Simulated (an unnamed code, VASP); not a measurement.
# HfO2: VASP beside the unnamed code, part 2 of 3

Aim: how closely do two programs agree when they are given the same cell, functional and k mesh? The cell is taken from a series of runs on this material, whose earlier steps may have relaxed, scaled, displaced or heated it; both programs get it as it stands.

VASP 6.6.1 and the unnamed code.

So far: The structure; VASP: zone-centre phonons, PBE, pair 1.

### Step 3. The unnamed code: zone-centre phonons, PBE, pair 1

Level of this step: the unnamed code beside VASP: Kohn-Sham DFT, plane waves, PBE (unnamed code).

The unnamed code runs on its PAW soft_1 files.

The same cell, functional and mesh now go to the unnamed code, which takes its cutoff from its data sets.

Contents of input.yaml:

```yaml
crystal:
  lattice:
    - [3.2523832784, 0.0, 0.0]
    - [-1.6261916392, 2.957478869, 0.0]
    - [0.0, 0.0, 28.308]
  atoms:
    - { symbol: Hf, position: [0.0, 0.0, 0.3532570298] }
    - { symbol: O, position: [0.3325407791, 0.6650815582, 0.3862375332] }
    - { symbol: O, position: [0.6674592209, 0.3349184418, 0.3202765264] }
  periodic: [true, true, false]
kpoints:
  mp_grid: { grid: [9, 9, 1] }
hamiltonian:
  xc: pbe
  pseudopotentials: { kind: paw, paw: { folder: soft_1 } }
scf:
  occupations: { method: fixed }
output:
  eigenvalues: true
phonons:
  method: dfpt
```

Started as:

```bash
$ dft run input.yaml --threads 4 --pin off --max-ram 16384MiB --backend cpu --events-out ev --progress --plain --runs-dir out
```

Numbers of over 12 decimals in the logs are rounded to 6 here.

What it wrote:

```text
Warning: crystal.symmetry: narrowed to the stabiliser of the run's FFT grids — unitary ops 4 → 2. A phonons.method: dfpt run fills in the rows of the dynamical matrix that it does not solve by its symmetry operations, which is exact only for operations that map its FFT grids onto themselves: filled in by any other, the frequencies could depend on the order in which like atoms are typed, or, by more than the grids' own error, on where the crystal sits among the grids' points. Excluded: 2 operations. The run can therefore solve more perturbations, solve them on more k-points, or both, and cost more. [rest of the remark cut]
Engine: dft, aarch64-unknown-linux-gnu
Pseudopotentials: kind: paw
Pseudopotential: Hf, paw, valence charge 26, recommended cutoff 420 eV (normal), soft_1/Hf.paw
Pseudopotential: O, paw, valence charge 6, recommended cutoff 420 eV (normal), soft_1/O.paw
Functional definition: PBE
  parameter kappa = 0.804
  parameter beta = 0.066725
  exchange = pbe_x(kappa = kappa, mu = beta*pi^2/3)
  correlation = pbe_c(beta = beta)
Crystal: 3 atoms, lattice volume = 272.291 Å³
Basis set: ecut = 420 eV, 5379 PW (Γ), exchange–correlation on 48×48×384 points (8 copies of the dense FFT grid, shifted against one another)
Bands: 23, of which v1, the nominal top of the filled ones, is band 19 counted from 1 (18 counted from 0)
Symmetry: 4 space group operations
k-points: 25 of 81 (irreducible under 2 space group operations, time reversal used)
Non-local potential: Hf, projectors of the file, l = 0: 3, l = 1: 2, l = 2: 2, l = 3: 3
Non-local potential: O, projectors of the file, l = 0: 2, l = 1: 2, l = 2: 1
PAW form: soft (Blöchl's): semilocal exchange-correlation on the pseudo side does not see the compensation charge
PAW one-centre angular grid: Hf, 590 points (default); XC on 64 Gauss nodes
PAW one-centre angular grid: O, 110 points (default); XC on 64 Gauss nodes
Initial density: superposition of atomic densities (neutral atoms: chi_scale 0, normalization atom)
Initial wavefunctions: pseudopotential atomic-orbital guess
Functional: x = pbe(κ = 0.804, μ = 0.219515), c = pbe(β = 0.066725)
SCF iter   1: F=—  HF=-16866.066940 eV  |F-HF|=—  |Δ(HF+E_count)|=         —  Δρ=7.25e-2  dr2=1.57e1  ethr=3.10e-3  ⟨swp⟩=6.0  Hψ=2821  notcnv=0  defer=46
preconditioner: auto → none  [insulator: Δε(μ)=7.766 eV  Ē_g=17.834 eV  n_scr=16 (ndim 8)  ℏωp=13.5 eV  f_vac=0.811  ε∞_Penn≈1.6]
SCF iter   2: F=—  HF=-16863.774273 eV  |F-HF|=—  |Δ(HF+E_count)|=    2.29e0  Δρ=6.72e-2  dr2=9.10e0  ethr=3.10e-3  ⟨swp⟩=5.0  Hψ=2106  notcnv=0  defer=39
SCF iter   3: F=—  HF=-16861.784158 eV  |F-HF|=—  |Δ(HF+E_count)|=    1.99e0  Δρ=1.12e-2  dr2=3.21e-1  ethr=3.10e-3  ⟨swp⟩=4.6  Hψ=1826  notcnv=0  defer=45
SCF iter   4: F=—  HF=-16861.757423 eV  |F-HF|=—  |Δ(HF+E_count)|=   2.67e-2  Δρ=4.79e-3  dr2=7.13e-2  ethr=8.45e-4  ⟨swp⟩=3.8  Hψ=1416  notcnv=0  defer=49
SCF iter   5: F=—  HF=-16861.737988 eV  |F-HF|=—  |Δ(HF+E_count)|=   1.94e-2  Δρ=1.79e-3  dr2=1.25e-2  ethr=1.88e-4  ⟨swp⟩=3.2  Hψ=1351  notcnv=0  defer=50
SCF iter   6: F=—  HF=-16861.734761 eV  |F-HF|=—  |Δ(HF+E_count)|=   3.23e-3  Δρ=2.45e-4  dr2=1.16e-4  ethr=3.28e-5  ⟨swp⟩=3.2  Hψ=1142  notcnv=0  defer=50
SCF iter   7: F=—  HF=-16861.734754 eV  |F-HF|=—  |Δ(HF+E_count)|=   6.18e-6  Δρ=1.05e-4  dr2=1.89e-5  ethr=3.04e-7  ⟨swp⟩=3.5  Hψ=1455  notcnv=0  defer=50
SCF iter   8: F=—  HF=-16861.734775 eV  |F-HF|=—  |Δ(HF+E_count)|=   2.10e-5  Δρ=6.53e-5  dr2=1.66e-5  ethr=4.97e-8  ⟨swp⟩=3.1  Hψ=1257  notcnv=0  defer=50
SCF iter   9: F=—  HF=-16861.734769 eV  |F-HF|=—  |Δ(HF+E_count)|=   6.19e-6  Δρ=2.15e-5  dr2=1.85e-6  ethr=4.36e-8  ⟨swp⟩=2.8  Hψ=907  notcnv=0  defer=49
SCF iter  10: F=—  HF=-16861.734759 eV  |F-HF|=—  |Δ(HF+E_count)|=   1.00e-5  Δρ=1.81e-6  dr2=4.07e-9  ethr=4.86e-9  ⟨swp⟩=2.8  Hψ=1179  notcnv=0  defer=46
SCF iter  11: F=—  HF=-16861.734759 eV  |F-HF|=—  |Δ(HF+E_count)|=   8.61e-9  Δρ=2.37e-6  dr2=1.43e-8  ethr=1.07e-11  ⟨swp⟩=4.4  Hψ=1713  notcnv=0  defer=46
SCF iter  12: F=—  HF=-16861.734759 eV  |F-HF|=—  |Δ(HF+E_count)|=   3.29e-9  Δρ=5.12e-7  dr2=7.55e-10  ethr=1.07e-11  ⟨swp⟩=2.4  Hψ=1001  notcnv=0  defer=46
SCF iter  13: F=-16861.734759 eV  HF=-16861.734759 eV  |F-HF|=1.46e-11  |Δ(HF+E_count)|=  1.67e-10  Δρ=1.87e-7  dr2=9.27e-11  ethr=1.00e-12  ⟨swp⟩=19.5  Hψ=5973  notcnv=0
SCF 1 converged in 13 iterations: F = -16861.734759 eV  dr2 = 9.27e-11
  greatest PAW one-centre occupation: 0.999 electrons in one spin orbital (limit 2), on the Hf atom at site 0 (counted from 0), in its partial waves of l = 0
DFPT response loops at Γ: preconditioner auto → none (the input reference at scf.mixing.eps_inf says where Resta's filter doesn't serve); β = 0.50; Broyden in place of MSR1
SCF converged after 13 iterations
Free energy (F): -16861.734759 eV
Harris-Foulkes:  -16861.734759 eV  (|F-HF|=1.46e-11)
Internal energy: -16861.734759 eV  (E = F + TS)
E sigma→0 (E₀):  -16861.734759 eV
Fermi energy:    -7.594276 eV
--- Per-component energies (eV) ---
  E_band       = -813.676326
  E_kinetic    = 737.375763
  E_local      = -92412.858234  (includes V_loc(G=0)·N_el)
  E_nonlocal   = 168.174688
  E_hartree    = 45638.478892
  E_xc         = -407.949938
  E_vxc        = -435.107713  (∫ρ·V_xc dr)
  E_paw        = -8024.358797  (= ΣΔE_a)
  E_vpaw       = -148.219633  (= ΣTr[D̂ρ^β])
  E_aug_tail   = 0.001593  (compensation charges beyond the density's cutoff)
  E_ewald      = 37439.401273
  E_smearing   = -0.000000  (= −TS)
  E_closure    = 0.000000  (closes the sum)
  Σ components = -16861.734759   (vs F -16861.734759, Δ=0.00e0)
--- Band table (eV; the first three rows and the last of 25) ---
  k-point 0: bands = [... 15 lower, -10.5772, -8.1857, -7.9122, -7.7400, -2.9711, -2.5093, -2.4878, -0.5969]
  k-point 1: bands = [... 15 lower, -10.4852, -8.4205, -7.9884, -7.8866, -2.7609, -2.3076, -2.2829, -0.5057]
  k-point 2: bands = [... 15 lower, -10.3466, -9.0375, -8.2000, -7.7676, -2.6727, -1.8797, -1.7779, -0.3247]
  k-point 24: bands = [... 15 lower, -10.0203, -9.1130, -8.6936, -7.7072, -2.5334, -2.0321, -1.0173, 0.9148]
--- Phonons (Γ-DFPT): 9 representative perturbations + reference, on 25 of 81 k-points (Σ response iterations 41) ---
  ASR residual: 3.576e-4 → 0.000e0 eV/Å²; symmetrization residual: 5.395e-6 eV/Å²
  The last average, over the group as it would stand without the narrowing to the FFT grids, took up to 5.930e-6 eV/Å² of the zone centre's force constants
  ASR residual per site (eV/Å²): 1.22e-4 3.25e-4 3.58e-4
  Γ frequencies (cm⁻¹): 0.00 0.00 0.00 166.98 241.77 468.31 499.23 504.83 517.54
  non-analytic LO–TO correction: not included (Born effective charges unavailable; polar crystals: no LO–TO splitting at Γ)
```

Wall time 49 s (4 threads of Arm Neoverse V1, shared host); peak memory 0.97 GiB.

In the SCF lines HF is the Harris–Foulkes energy and dr2 the Hartree energy of the density residual, in eV; the loop may stop once dr2 is under the threshold and the program's other checks hold. Hψ counts applications of the Hamiltonian.

### Step 4. Side by side

Known differences besides the potentials themselves: fixed occupations in the unnamed code, narrow Gaussian smearing in VASP; the unnamed code cuts the interaction across the vacuum, VASP repeats the sheet with a dipole correction (LDIPOL); the data sets hold 38 valence electrons in the unnamed code (on its PAW soft_1 files) and 22 in VASP; the cutoff is 420 eV in the unnamed code and 600 eV in VASP. Total energies have different zeros and are not compared.

Compared:

```csv
quantity,unnamed code,VASP,difference
frequency 1 of the sorted lists (cm⁻¹),0.0,-49.4,+49.4
```

That frequency is where the two lists differ most. Here are all the zone-centre modes by rising frequency (cm⁻¹; imaginary ones negative). Three are rigid translations and should lie at zero:

```csv
program,modes
unnamed code,"0.0, 0.0, 0.0, 167.0, 241.8, 468.3, 499.2, 504.8, 517.5"
VASP,"-49.4, -0.2, -0.1, 157.4, 235.8, 457.2, 462.7, 499.5, 516.8"
```

Not compared: the zone-centre modes one by one (VASP has an acoustic mode far from zero). Where the cell holds vacuum, a pressure given here is an average over it and none of the material.

### Step 5. VASP: zone-centre phonons, PBE, pair 2

Second derivatives magnify differences that forces hide, and they need a tight electronic threshold.

Contents of INCAR:

```
SYSTEM = HfO2
PREC = Accurate
ENCUT = 600
EDIFF = 1E-08
NELM = 120
ISMEAR = 0
SIGMA = 0.01
LREAL = .FALSE.
ALGO = Normal
GGA = PE
NBANDS = 17
LASPH = .TRUE.
LORBIT = 11
LWAVE = .FALSE.
LCHARG = .FALSE.
ISIF = 2
LDIPOL = .TRUE.
IDIPOL = 3
DIPOL = 0.5 0.5 0.353
LVHAR = .TRUE.
IBRION = 8
GGA_COMPAT = .FALSE.
EFERMI = MIDGAP
NELMDL = -8
KPAR = 2
```

Contents of POSCAR:

```
HfO2
1.0
    3.3499547768      0.0000000000      0.0000000000
   -1.6749773884      2.9011459382      0.0000000000
    0.0000000000      0.0000000000     28.3080000000
Hf O
1 2
Direct
    0.0000000000      0.0000000000      0.3532570298
    0.3333333333      0.6666666667      0.3859298814
    0.6666666667      0.3333333333      0.3205841782
```

Contents of KPOINTS:

```
Automatic mesh
0
Gamma
9 9 1
0 0 0
```

Potentials, in the order of the species: Hf_pv and O (PBE family, release 64).

Started as:

```bash
$ mpirun -np 2 vasp_std
```

What it wrote:

```text
[... set-up lines as in an earlier step ...]
 entering main loop
       N       E                     dE             d eps       ncg     rms          rms(c)
DAV:   1     0.156727345509E+03    0.15673E+03   -0.10616E+04   504   0.106E+03
DAV:   2    -0.952312892831E+01   -0.16625E+03   -0.15930E+03   563   0.217E+02
DAV:   3    -0.351833045994E+02   -0.25660E+02   -0.25581E+02   488   0.879E+01
DAV:   4    -0.356579022004E+02   -0.47460E+00   -0.47350E+00   606   0.136E+01
[...]
DAV:  28    -0.297161238642E+02   -0.21732E-07    0.11594E-10   441   0.457E-05    0.366E-05
DAV:  29    -0.297161238754E+02   -0.11173E-07    0.17119E-10   368   0.388E-05    0.173E-06
DAV:  30    -0.297161238791E+02   -0.37749E-08    0.23567E-10   422   0.174E-05
   1 F= -.29716124E+02 E0= -.29716124E+02  d E =0.000000E+00
 Linear response reoptimize wavefunctions to high precision
DAV:   1    -0.297161238790E+02    0.15325E-09    0.23188E-10   387   0.865E-06
DAV:   2    -0.297161238789E+02    0.85493E-10    0.23087E-10   416   0.203E-06
 Linear response DOF=           4
 Linear response progress:
[...]
RMM:  13    -0.364012234984E+00   -0.31800E-07    0.76632E-08  2733   0.351E-05    0.721E-06
RMM:  14    -0.364012250703E+00   -0.15719E-07    0.73117E-09  2530   0.320E-05    0.489E-06
RMM:  15    -0.364012245398E+00    0.53057E-08    0.43553E-08  2473   0.315E-05    0.343E-06
 first order change of Fermi-energy   0.50381E-04
 force on displaced ion       2 direction 1 :  -7.707   0.003   0.003
 Linear response progress:
  Degree of freedom:   4/  4
       N       E                     dE             d eps       ncg     rms          rms(c)
RMM:   1    -0.396053139768E+00   -0.39605E+00    0.24717E-01   956   0.381E+00
RMM:   2    -0.381994018497E+00    0.14059E-01   -0.10552E-02   711   0.685E-01    0.626E-01
RMM:   3    -0.382632953362E+00   -0.63893E-03   -0.34368E-03   696   0.302E-01    0.393E-01
RMM:   4    -0.383702705822E+00   -0.10698E-02   -0.14278E-03   721   0.212E-01    0.106E-01
[...]
RMM:  24    -0.383561981961E+00   -0.22494E-07    0.17794E-07   717   0.334E-05    0.696E-07
RMM:  25    -0.383561989335E+00   -0.73736E-08    0.17823E-07   695   0.327E-05    0.625E-07
RMM:  26    -0.383561994098E+00   -0.47632E-08    0.19148E-07   678   0.326E-05    0.744E-08
 first order change of Fermi-energy  -0.12749E+01
 force on displaced ion       2 direction 3 :   0.000  -0.000 -12.178
 Linear response finished
```

From OUTCAR (step 5):

```text
  Total       -4.0570819     -4.0570819     -0.4186406      0.0000000      0.0000000     -0.0000000
  in kB      -23.6268948    -23.6268948     -2.4380026      0.0000000      0.0000000     -0.0000000
  external PRESSURE =     -16.5639307 kB  Pullay stress =       0.0000000 kB

 POSITION                                       TOTAL-FORCE (eV/Angst)
 -----------------------------------------------------------------------------------
      0.00000      0.00000     10.00000        -0.000000     -0.000000      0.000000
     -0.00000      1.93410     10.92490        -0.000000      0.000000     -0.180898
      1.67498      0.96705      9.07510         0.000000      0.000000      0.180898
 -----------------------------------------------------------------------------------
    total drift:                               -0.000000     -0.000000     -0.000007

[... 2 further parts left out ...]
```

### Step 6. The unnamed code: zone-centre phonons, PBE, pair 2

The same cell, functional and mesh now go to the unnamed code, which takes its cutoff from its data sets.

The cell is taken from a series of runs on this material, whose earlier steps may have relaxed, scaled, displaced or heated it; both programs get it as it stands.

input.yaml, the sections that differ from step 3:

```yaml
crystal:
  lattice:
    - [3.3499547768, 0.0, 0.0]
    - [-1.6749773884, 2.9011459382, 0.0]
    - [0.0, 0.0, 28.308]
  atoms:
    - { symbol: Hf, position: [0.0, 0.0, 0.3532570298] }
    - { symbol: O, position: [0.3333333333, 0.6666666667, 0.3859298814] }
    - { symbol: O, position: [0.6666666667, 0.3333333333, 0.3205841782] }
  periodic: [true, true, false]
# kpoints, hamiltonian, scf, output, phonons: as in step 3
```

Started as:

```bash
$ dft run input.yaml --threads 4 --pin off --max-ram 16384MiB --backend cpu --events-out ev --progress --plain --runs-dir out
```

What it wrote:

```text
[...]
Crystal: 3 atoms, lattice volume = 275.117 Å³
Basis set: ecut = 420 eV, 5447 PW (Γ), exchange–correlation on 48×48×384 points (8 copies of the dense FFT grid, shifted against one another)
Bands: 23, of which v1, the nominal top of the filled ones, is band 19 counted from 1 (18 counted from 0)
Symmetry: 12 space group operations
[...]
k-point 2: bands = [... 15 lower, -10.2423, -8.9372, -8.3039, -7.6917, -2.6751, -1.8615, -1.8184, -0.2376]
  k-point 24: bands = [... 15 lower, -10.0345, -8.8711, -8.7348, -7.6323, -2.5078, -1.8655, -1.4455, 0.8870]
[...]
ASR residual: 8.260e-5 → 0.000e0 eV/Å²; symmetrization residual: 4.271e-6 eV/Å²
[...]
ASR residual per site (eV/Å²): 8.26e-5 5.47e-5 5.57e-5
  Γ frequencies (cm⁻¹): 0.00 0.00 0.00 200.45 200.45 485.02 485.02 491.33 509.50
[...]
[key lines of the parts left out:]
SCF converged after 13 iterations
Free energy (F): -16861.745637 eV
Fermi energy:    -7.554880 eV
```

Wall time 36 s (4 threads of Arm Neoverse V1, shared host); peak memory 0.97 GiB.

### Step 7. Side by side

What differs besides the data sets and the points named for the pairs above, as far as they apply: the data sets hold 38 valence electrons in the unnamed code (on its PAW soft_1 files) and 22 in VASP. Total energies have different zeros and are not compared.

Compared:

```csv
quantity,unnamed code,VASP,difference
frequency 1 of the sorted lists (cm⁻¹),0.0,-44.4,+44.4
```

That frequency is where the two lists differ most. Here are all the zone-centre modes by rising frequency (cm⁻¹; imaginary ones negative). Three are rigid translations and should lie at zero:

```csv
program,modes
unnamed code,"0.0, 0.0, 0.0, 200.4, 200.4, 485.0, 485.0, 491.3, 509.5"
VASP,"-44.4, 0.0, 0.0, 192.6, 192.6, 448.2, 480.1, 480.1, 509.5"
```

Not compared: the zone-centre modes one by one (VASP has an acoustic mode far from zero). Where the cell holds vacuum, a pressure given here is an average over it and none of the material.

### Rerun: the dipole correction in a response run

The input of VASP's phonon run in step 5 combines linear response (IBRION = 8) with the dipole correction (LDIPOL). VASP doesn't warn of that, but in this version the combination can spoil the modes that move atoms along the normal. The modes show it: a free slab can be moved in any direction at no cost, so three of them must be zero, yet only two lie within 10 cm⁻¹ of zero.

The rerun leaves the dipole correction out. Changes to INCAR:

```diff
-LDIPOL = .TRUE.
-IDIPOL = 3
-DIPOL = 0.5 0.5 0.353
-LVHAR = .TRUE.
-KPAR = 2
+KPAR = 4
```

KPAR shares the k points among the ranks. Before and after:

| run | LDIPOL |
| --- | --- |
| first run | on |
| rerun | off |
| finite displacements | on |

The modes in cm⁻¹, with imaginary ones negative and each column sorted, so that a row need not be the same vibration throughout:

| no. | first run | rerun | finite displacements | unnamed code, unchanged |
| --- | --- | --- | --- | --- |
| 1 | -44.4 | 0.0 | 0.0 | 0.0 |
| 2 | 0.0 | 0.0 | 0.0 | 0.0 |
| 3 | 0.0 | 0.0 | 0.0 | 0.0 |
| 4 | 192.6 | 192.6 | 193.0 | 200.4 |
| 5 | 192.6 | 192.6 | 193.0 | 200.4 |
| 6 | 448.2 | 480.1 | 479.9 | 485.0 |
| 7 | 480.1 | 480.1 | 479.9 | 485.0 |
| 8 | 480.1 | 485.9 | 492.3 | 491.3 |
| 9 | 509.5 | 508.4 | 508.5 | 509.5 |

Finite displacements (IBRION = 6) are an independent check, and do work with the dipole correction. Row by row, the rerun and that check differ by at most 6.4 cm⁻¹. The first run was on 2 MPI ranks of Intel Xeon Platinum 8375C at 2.90GHz (Ice Lake), shared host. The new runs used another build of VASP 6.6.1, on 4 MPI ranks of AMD EPYC (Zen 4) in a virtual machine, shared host.

Other runs of this study shared this setting, and were rerun too (modes are numbered from the lowest):

| run | quantity | first | rerun |
| --- | --- | --- | --- |
| PBE phonon run, first cell vector 3.252 Å | mode 1 (cm⁻¹) | -49.4 | -0.3 |
|  | mode 7 (cm⁻¹) | 462.7 | 493.5 |

Row by row, the first run and the rerun differ most at no. 1 (-44.4 against 0.0 cm⁻¹) and no. 6 (448.2 against 480.1 cm⁻¹). Row by row, the rerun and the unnamed code differ most at no. 4 (192.6 against 200.4 cm⁻¹) and no. 5 (192.6 against 200.4 cm⁻¹). The new values replace the first ones. The other numbers above are still those of the first settings.

(Continued in part 3 of 3.)

[Lines on the potential files, build, host, timing and source positions are cut from VASP's logs without a mark.]

[Logs are printed without paths, hosts, clocks, repeated set-up lines and the standing remarks that a program may print on its own settings, such as how far it seeks lower states.]

[Hosts, paths, dates, database ids (printed as entryN), source tags and the programs' standing remarks are cut or masked in the printed files.]

[VASP runs that did not converge can be left out without a line of their own.]
